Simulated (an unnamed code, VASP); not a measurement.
One calculation of Ir, two programs

File INCAR:

```
SYSTEM = Ir
PREC     = Accurate       ! precision mode
ENCUT    = 600            ! plane-wave cutoff, eV
EDIFF    = 1E-7           ! SCF threshold, eV
ISMEAR   = 0              ! smearing method
SIGMA    = 0.1            ! smearing width, eV
LREAL    = .FALSE.        ! projectors in reciprocal space
LASPH    = .TRUE.         ! aspherical terms in the spheres
NELM     = 100            ! most SCF steps
ALGO     = Normal         ! electronic algorithm
ISIF     = 3              ! what is computed and relaxed
LWAVE    = .FALSE.        ! write WAVECAR
LCHARG   = .FALSE.        ! write CHGCAR
GGA      = PS             ! functional
IBRION   = 2              ! ionic algorithm
NSW      = 100            ! ionic steps
EDIFFG   = -0.01          ! ionic threshold
```

File KPOINTS:

```
Automatic mesh
0
G
  21 21 6
  0 0 0
```

File POSCAR:

```
Ir
1.0
    2.7172685722      0.0000000000      0.0000000000
   -1.3586342861      2.3532236124      0.0000000000
    0.0000000000      0.0000000000      8.8062083452
Ir
4
Direct
    0.0000000000      0.0000000000      0.0000000000
    0.0000000000      0.0000000000      0.5000000000
    0.3333333333      0.6666666667      0.7500000000
    0.6666666667      0.3333333333      0.2500000000
```

Input for the unnamed code:

```yaml
crystal:
  lattice:
    - [2.7172685722, 0.0, 0.0]
    - [-1.3586342861, 2.3532236124, 0.0]
    - [0.0, 0.0, 8.8062083452]
  atoms:
    - { symbol: Ir, position: [0.0, 0.0, 0.0] }
    - { symbol: Ir, position: [0.0, 0.0, 0.5] }
    - { symbol: Ir, position: [0.3333333333, 0.6666666667, 0.75] }
    - { symbol: Ir, position: [0.6666666667, 0.3333333333, 0.25] }
basis:
  ecutwfc: 420
kpoints:
  mp_grid: { grid: [21, 21, 6] }
hamiltonian:
  xc: pbesol
scf:
  occupations: { method: gaussian, width: 0.1 }
output:
  forces: true
  stress: true
  eigenvalues: true
relax:
  adjacent_minimum: "off"
  f_tol: 0.01
  max_steps: 80
  cell: { stress_tol: 0.05 }
```

Alike in both runs: task relaxation of cell and atoms; functional PBEsol; k mesh 21 × 21 × 6; occupations gaussian, width 0.1 eV; no spin polarisation.

|  | VASP | unnamed code |
| --- | --- | --- |
| version | VASP 6.6.1 | unnamed code |
| potentials or method | VASP PAW PBE potentials, release 64 (Ir), cutoff 600 eV | scalar-relativistic, plane waves, PAW |
| valence electrons in the cell | 36 | 68 |

The unnamed code gave:

- gap on the k mesh at the Fermi level, each at its own relaxed structure (eV): none
- relaxed volume (Å³/atom): 14.08
- relaxed cell length with the largest relative difference (Å): 8.845

Task: Estimate VASP's values.

Result: gap on the k mesh at the Fermi level, each at its own relaxed structure (eV): none; relaxed volume (Å³/atom): 14.11; relaxed cell length with the largest relative difference (Å): 8.853.

VASP's potentials were made for PBE, not for PBEsol. A gap of «none» marks a metal or a gap that the smearing closes. VASP's potentials hold 36 valence electrons a cell and the unnamed code's 68, so a difference there can come from the potentials and not from the codes.

Neither program's run includes spin-orbit coupling. Noted on VASP's run: too few bands were computed for a metal, which may touch its energy and stress.

Refining the calculation:

The output of the VASP run above holds a warning:

```
Your highest band is occupied at some k-points! Unless you are
performing a calculation for an insulator or semiconductor, without
unoccupied bands, you have included TOO FEW BANDS!! Please increase
the parameter NBANDS in file INCAR to ensure that the highest band
is unoccupied at all k-points. It is always recommended to include
a few unoccupied bands to accelerate the convergence of
molecular-dynamics runs (even for insulators or semiconductors),
since the presence of unoccupied bands improves wavefunction
prediction and helps to suppress 'band-crossings'.
```

With 22 bands the highest one wasn't always empty. A run without an empty band can't tell whether further states should be occupied, and if they should, its results are off.

The run was repeated with this line in the INCAR, and nothing else changed:

```
NBANDS = 31
```

The warning no longer appears.

|  | first run | second run |
| --- | --- | --- |
| relaxed volume per atom (Å³) | 14.11 | 14.11 |
| relaxed length of the third cell vector (Å) | 8.853 | 8.853 |

Here the values hardly move, which could only be known by checking.

Both runs used VASP 6.6.1, the later one in a build with local bug fixes.
